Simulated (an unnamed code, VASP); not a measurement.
# Cross-check of SnSe between VASP and the unnamed code, part 2 of 2

Aim: how closely do two programs agree when they are given the same cell, functional and k mesh? The cell is taken from a series of runs on this material, whose earlier steps may have relaxed, scaled, displaced or heated it; both programs get it as it stands.

VASP 6.6.1 and the unnamed code.

So far: Starting point; VASP: G0W0 gap, PBE.

## (3) the unnamed code: G0W0 gap, PBE

Level of this step: the unnamed code beside VASP: G0W0 on Kohn-Sham DFT, plane waves, PBE (unnamed code).

The unnamed code runs on its default PAW (the set named soft_2) files.

The same cell, functional and mesh now go to the unnamed code, which takes its cutoff from its data sets.

The input, input.yaml:

```yaml
crystal:
  lattice:
    - [11.501, 0.0, 0.0]
    - [0.0, 4.153, 0.0]
    - [0.0, 0.0, 4.446]
  atoms:
    - { symbol: Sn, position: [0.6180623224, 0.75, 0.3973982494] }
    - { symbol: Sn, position: [0.8819376776, 0.25, 0.8973982494] }
    - { symbol: Sn, position: [0.3819376776, 0.25, 0.6026017506] }
    - { symbol: Sn, position: [0.1180623224, 0.75, 0.1026017506] }
    - { symbol: Se, position: [0.1433580133, 0.25, 0.5232104896] }
    - { symbol: Se, position: [0.6433580133, 0.25, 0.9767895104] }
    - { symbol: Se, position: [0.3566419867, 0.75, 0.0232104896] }
    - { symbol: Se, position: [0.8566419867, 0.75, 0.4767895104] }
kpoints:
  mp_grid: { grid: [2, 4, 4] }
hamiltonian:
  xc: pbe
scf:
  occupations: { method: fixed }
gw:
  n_empty_bands: 453
  ecut_chi: 96
  qp_bands: [v2, c2]
  qp_kpoints: band_edges
  screening: { model: contour_deformation }
```

Started as:

```sh
dft run input.yaml --threads 3 --pin off --max-ram 92160MiB --backend cuda --events-out ev --progress --plain --runs-dir out --devices 1 --max-vram 13GiB
```

Numbers of over 12 decimals in the logs are rounded to 6 here.

The log of the run:

```text
GPUs: using 1 of 1 available (devices: 1).
Engine: dft, x86_64-unknown-linux-gnu
Pseudopotentials: kind: paw
Pseudopotential: Sn, paw, valence charge 14, recommended cutoff 420 eV (normal), Sn.paw
Pseudopotential: Se, paw, valence charge 16, recommended cutoff 420 eV (normal), Se.paw
Functional definition: PBE
  parameter kappa = 0.804
  parameter beta = 0.066725
  exchange = pbe_x(kappa = kappa, mu = beta*pi^2/3)
  correlation = pbe_c(beta = beta)
device memory: the entry about to start is reckoned to put 3.8 GiB on a device that reports 47.4 GiB free (of which the cap on the GPU budget leaves the run 13.0 GiB)
GPU FFT provider: cuFFT
GPU libraries: cuBLAS 13.8.2, cuFFT 12.4.0, cuSOLVER 12.3.4
Crystal: 8 atoms, lattice volume = 212.357 Å³
Basis set: ecut = 420 eV, 4145 PW (Γ)
Bands: 72, of which v1, the nominal top of the filled ones, is band 60 counted from 1 (59 counted from 0)
Symmetry: 8 space group operations
Space group: Pnma (ITA 62), of the structure as read, at distance tolerance 6.0e-5 Å
k-points: 18 of 32
Non-local potential: Sn, projectors of the file, l = 0: 2, l = 1: 2, l = 2: 2, l = 3: 2
Non-local potential: Se, projectors of the file, l = 0: 2, l = 1: 2, l = 2: 3, l = 3: 1
PAW form: soft (Blöchl's): semilocal exchange-correlation on the pseudo side does not see the compensation charge
PAW one-centre angular grid: Sn, 590 points (default); XC on 64 Gauss nodes
PAW one-centre angular grid: Se, 590 points (default); XC on 64 Gauss nodes
Initial density: superposition of atomic densities (neutral atoms: chi_scale 0, normalization atom), corrected by the library's trained network
Initial wavefunctions: pseudopotential atomic-orbital guess
GPU buffer pool allocated for 72000 grid points (all kernels)
GPU transforms: local potential and band sums: pruned to the plane-wave sphere, on 80×27×30
Functional: x = pbe(κ = 0.804, μ = 0.219515), c = pbe(β = 0.066725)
SCF iter   1: F=—  HF=-45976.623865 eV  |F-HF|=—  |Δ(HF+E_count)|=         —  Δρ=1.28e-3  dr2=3.31e-3  ethr=1.77e-3  ⟨swp⟩=5.0  Hψ=4053  notcnv=0  defer=172
preconditioner: auto → Resta (q_TF=auto, 2.481 Å⁻¹)  ε∞=2.8  [insulator: Δε(μ)=0.846 eV  Ē_g=16.757 eV  n_scr=56 (ndim 8)  ℏωp=22.8 eV  f_vac=0.001  ε∞_Penn≈2.8]
SCF iter   2: F=—  HF=-45976.621387 eV  |F-HF|=—  |Δ(HF+E_count)|=   2.48e-3  Δρ=6.55e-4  dr2=7.66e-4  ethr=2.76e-6  ⟨swp⟩=2.1  Hψ=2617  notcnv=0  defer=174
SCF iter   3: F=—  HF=-45976.621701 eV  |F-HF|=—  |Δ(HF+E_count)|=   3.15e-4  Δρ=2.78e-4  dr2=1.17e-4  ethr=6.38e-7  ⟨swp⟩=2.0  Hψ=1951  notcnv=0  defer=174
SCF iter   4: F=—  HF=-45976.621791 eV  |F-HF|=—  |Δ(HF+E_count)|=   9.00e-5  Δρ=7.96e-5  dr2=1.22e-5  ethr=9.77e-8  ⟨swp⟩=2.2  Hψ=1665  notcnv=0  defer=145
SCF iter   5: F=—  HF=-45976.621796 eV  |F-HF|=—  |Δ(HF+E_count)|=   4.32e-6  Δρ=1.94e-5  dr2=7.51e-7  ethr=1.02e-8  ⟨swp⟩=2.1  Hψ=2239  notcnv=0  defer=109
SCF iter   6: F=—  HF=-45976.621795 eV  |F-HF|=—  |Δ(HF+E_count)|=   6.90e-7  Δρ=8.08e-6  dr2=1.15e-7  ethr=8.33e-11  ⟨swp⟩=10.4  Hψ=5937  notcnv=0
SCF iter   7: F=-45976.621795 eV  HF=-45976.621795 eV  |F-HF|=4.93e-9  |Δ(HF+E_count)|=   1.11e-7  Δρ=1.80e-6  dr2=5.79e-9  ethr=8.33e-11  ⟨swp⟩=3.2  Hψ=3061  notcnv=0
SCF 1 converged in 7 iterations: F = -45976.621795 eV  dr2 = 5.79e-9
  greatest PAW one-centre occupation: 1.000 electrons in one spin orbital (limit 2), on the Se atom at site 7 (counted from 0), in its partial waves of l = 2
device memory: the entry about to start is reckoned to put 4.6 GiB (of the 4.7 GiB reckoned in all, the device holds 0.1 GiB already) on a device that reports 50.5 GiB free (of which the cap on the GPU budget leaves the run 12.9 GiB)
NSCF: frozen V_eff on 18 k-points
the band table was solved once the SCF had ended and its energy, with any forces and stress, was formed, with the checks that follow a solve (4930 applications of the Hamiltonian). They found nothing against the state; the energy, forces and stress were not computed again (output.eigenvalues in the input reference)
device memory: the entry about to start is reckoned to put 5.7 GiB on a device that reports 51.5 GiB free (of which the cap on the GPU budget leaves the run 13.0 GiB)
NSCF: frozen V_eff on 18 k-points
G₀W₀ screening: q 1/18
[... further progress lines ...]
SCF converged after 7 iterations
Free energy (F): -45976.621795 eV
Harris-Foulkes:  -45976.621795 eV  (|F-HF|=4.93e-9)
Internal energy: -45976.621795 eV  (E = F + TS)
E sigma→0 (E₀):  -45976.621795 eV
Fermi energy:    8.894452 eV
--- Per-component energies (eV) ---
  E_band       = -1870.503308
  E_kinetic    = 1216.600095
  E_local      = -13186.472836  (includes V_loc(G=0)·N_el)
  E_nonlocal   = -2513.831174
  E_hartree    = 6960.463551
  E_xc         = -1950.292720
  E_vxc        = -779.763326  (∫ρ·V_xc dr)
  E_paw        = -24179.850691  (= ΣΔE_a)
  E_vpaw       = -527.964825  (= ΣTr[D̂ρ^β])
  E_aug_tail   = -0.002343  (compensation charges beyond the density's cutoff)
  E_ewald      = -12323.235677
  E_smearing   = -0.000000  (= −TS)
  E_closure    = 0.000000  (closes the sum)
  Σ components = -45976.621795   (vs F -45976.621795, Δ=0.00e0)
--- Band table (eV; the first three rows and the last of 18) ---
  k-point 0: bands = [... 56 lower, 7.5384, 7.8746, 8.3512, 8.5637, 9.7444, 11.9950, 12.1835, 12.1981, ... 8 higher]
  k-point 1: bands = [... 56 lower, 7.8905, 7.9862, 8.5179, 8.8024, 10.0512, 10.4820, 11.2806, 11.3455, ... 8 higher]
  k-point 2: bands = [... 56 lower, 8.3158, 8.3158, 8.8825, 8.8825, 10.3593, 10.3593, 10.7052, 10.7052, ... 8 higher]
  k-point 17: bands = [... 56 lower, 7.5334, 7.5334, 7.5334, 7.5334, 11.5403, 11.5403, 11.5403, 11.5403, ... 8 higher]
--- G₀W₀: contour deformation, 7 samples at zero and on the imaginary axis and 1 off it, 32 q-points, 453 empty bands' worth ---
  eigenvalues of the whole cell's RPA ε∞ on this k-mesh (on a slab, of 1 + 4πα/V) = 15.4342, 16.8095, 25.1971; static W/v taken at q = 0 is 0.054955
  bands read: the sum over 513 bands ends inside a degenerate multiplet in 14 slots, whose members it reads at an even weight; the widest, k=15: bands 513 to 516 (counted from 1) at 1/4 each
  gw.qp_kpoints: band_edges: 12 of 18 stored k-points solved, in 1 pass; an edge of the gap read off the rows below is read off those points alone
    valence top: of the k-points left out ik 5 came nearest to being solved in a further pass, in band 59 (counted from 1, as in the quasiparticle table): it holds the edge there only if its correction is more favourable than any solved in that band by at least 0.723 eV; those differ by 0.100 eV
    conduction bottom: of the k-points left out ik 7 came nearest to being solved in a further pass, in band 62 (counted from 1, as in the quasiparticle table): it holds the edge there only if its correction is more favourable than any solved in that band by at least 0.659 eV; those differ by 0.103 eV
    ik  band        ε_KS         Σx   Σc(E_QP)       V_xc       Z   E_QP_lin       E_QP  E_QP is
     0    59      8.3512   -16.1447     1.4579   -14.3531  0.7395     8.0150     8.0176  root
     0    60      8.5637   -16.4046     1.3846   -14.7027  0.7430     8.2442     8.2463  root
     0    61      9.7444    -8.5582    -3.2390   -11.7805  0.7727     9.7277     9.7277  root
     0    62     11.9950    -8.5505    -4.0918   -12.7329  0.7468    12.0858    12.0855  root
     1    59      8.5179   -16.3556     1.3161   -14.7294  0.7443     8.2059     8.2078  root
     1    60      8.8024   -15.8829     0.7596   -14.8618  0.7526     8.5398     8.5409  root
     1    61     10.0512    -8.6304    -3.4135   -12.0698  0.7707    10.0771    10.0770  root
     1    62     10.4820    -9.1829    -3.2683   -12.4791  0.7694    10.5100    10.5100  root
     2    59      8.8825   -15.0033     0.4078   -14.3533  0.7580     8.6394     8.6403  root
     2    60      8.8825   -15.0033     0.4078   -14.3533  0.7580     8.6394     8.6403  root
     2    61     10.3593    -9.4961    -3.2048   -12.7126  0.7697    10.3711    10.3711  root
     2    62     10.3593    -9.4961    -3.2048   -12.7126  0.7697    10.3711    10.3711  root
     3    59      8.3709   -16.4984     1.5037   -14.6591  0.7406     8.0329     8.0354  root
     3    60      8.7671   -15.8284     0.5979   -14.9756  0.7558     8.5111     8.5121  root
     3    61     10.0862    -8.9650    -3.1608   -12.1198  0.7699    10.0803    10.0803  root
     3    62     10.1711    -8.4901    -3.4743   -11.9870  0.7712    10.1937    10.1937  root
     4    59      8.2646   -15.3878     1.1562   -13.8926  0.7457     7.9231     7.9257  root
     4    60      8.4845   -15.7942     1.1097   -14.3657  0.7474     8.1637     8.1657  root
     4    61      9.9636    -9.3588    -3.3057   -12.7137  0.7718    10.0128    10.0128  root
     4    62     10.6172    -8.6069    -3.5099   -12.1527  0.7659    10.6531    10.6531  root
     6    59      8.3243   -15.6763     1.0560   -14.2836  0.7494     7.9854     7.9877  root
     6    60      8.3243   -15.6763     1.0560   -14.2836  0.7494     7.9854     7.9877  root
     6    61     10.0499    -8.3876    -3.3088   -11.6839  0.7717    10.0373    10.0373  root
     6    62     10.0499    -8.3876    -3.3088   -11.6839  0.7717    10.0373    10.0373  root
[...]
13    59      8.5358   -16.0578     1.1463   -14.5946  0.7469     8.2169     8.2189  root
    13    60      8.5358   -16.0578     1.1463   -14.5946  0.7469     8.2169     8.2189  root
    13    61     10.8292    -9.1925    -3.5741   -12.8428  0.7629    10.9054    10.9053  root
    13    62     10.8292    -9.1925    -3.5741   -12.8428  0.7629    10.9054    10.9053  root
    15    59      8.0874   -14.9809     0.9794   -13.6676  0.7484     7.7509     7.7534  root
    15    60      8.0874   -14.9809     0.9794   -13.6676  0.7484     7.7509     7.7534  root
    15    61     10.4907    -9.7095    -3.3104   -13.0580  0.7654    10.5289    10.5288  root
    15    62     10.4907    -9.7095    -3.3104   -13.0580  0.7654    10.5289    10.5288  root
```

Wall time 35 s (1 × NVIDIA H100 80GB HBM3 (shared by up to 6 runs) with 3 threads of AMD EPYC 7R13 (Zen 3), shared host); peak memory 2.5 GiB.

Reading the cycles: dr2 is the Hartree energy of the density residual (eV), the measure of convergence; HF is the Harris–Foulkes estimate of the energy, which meets the free energy F at convergence.

## (4) Differences

Known differences besides the potentials themselves: fixed occupations in the unnamed code, narrow Gaussian smearing in VASP; the data sets hold 120 valence electrons in the unnamed code (on its default PAW (the set named soft_2) files) and 80 in VASP; the cutoff is 420 eV in the unnamed code and 300 eV in VASP; VASP leaves aspherical gradient terms in its spheres out (LASPH is not set), the unnamed code keeps them; the unnamed code integrates over frequency by contour deformation, VASP on a grid of NOMEGA points; the unnamed code's G0W0 levels solve the quasiparticle equation, VASP's are linearised. Total energies have different zeros and are not compared.

Compared:

```
                   quantity  unnamed  VASP  difference
  G0W0 gap on the mesh (eV)    1.07  1.06       +0.01
Kohn-Sham gap under it (eV)    0.85  0.85        0.00
```

## (5) Summary of results

```
difference in G0W0 gap on the mesh (G0W0 gap, PBE) : 0.0074 eV
```

In words: The difference in G0W0 gap on the mesh is 0.0074 eV (G0W0 gap, PBE). The data sets hold unlike numbers of valence electrons (120 in the unnamed code and 80 in VASP), so part of the differences comes from the potentials. How closely two codes agree says nothing of how well the functional describes the real material.

[Lines on the potential files, build, host, timing and source positions are cut from VASP's logs without a mark.]

[Logs are printed without paths, hosts, clocks, repeated set-up lines and the standing remarks that a program may print on its own settings, such as how far it seeks lower states.]

[Hosts, paths, dates, database ids (printed as entryN), source tags and the programs' standing remarks are cut or masked in the printed files.]
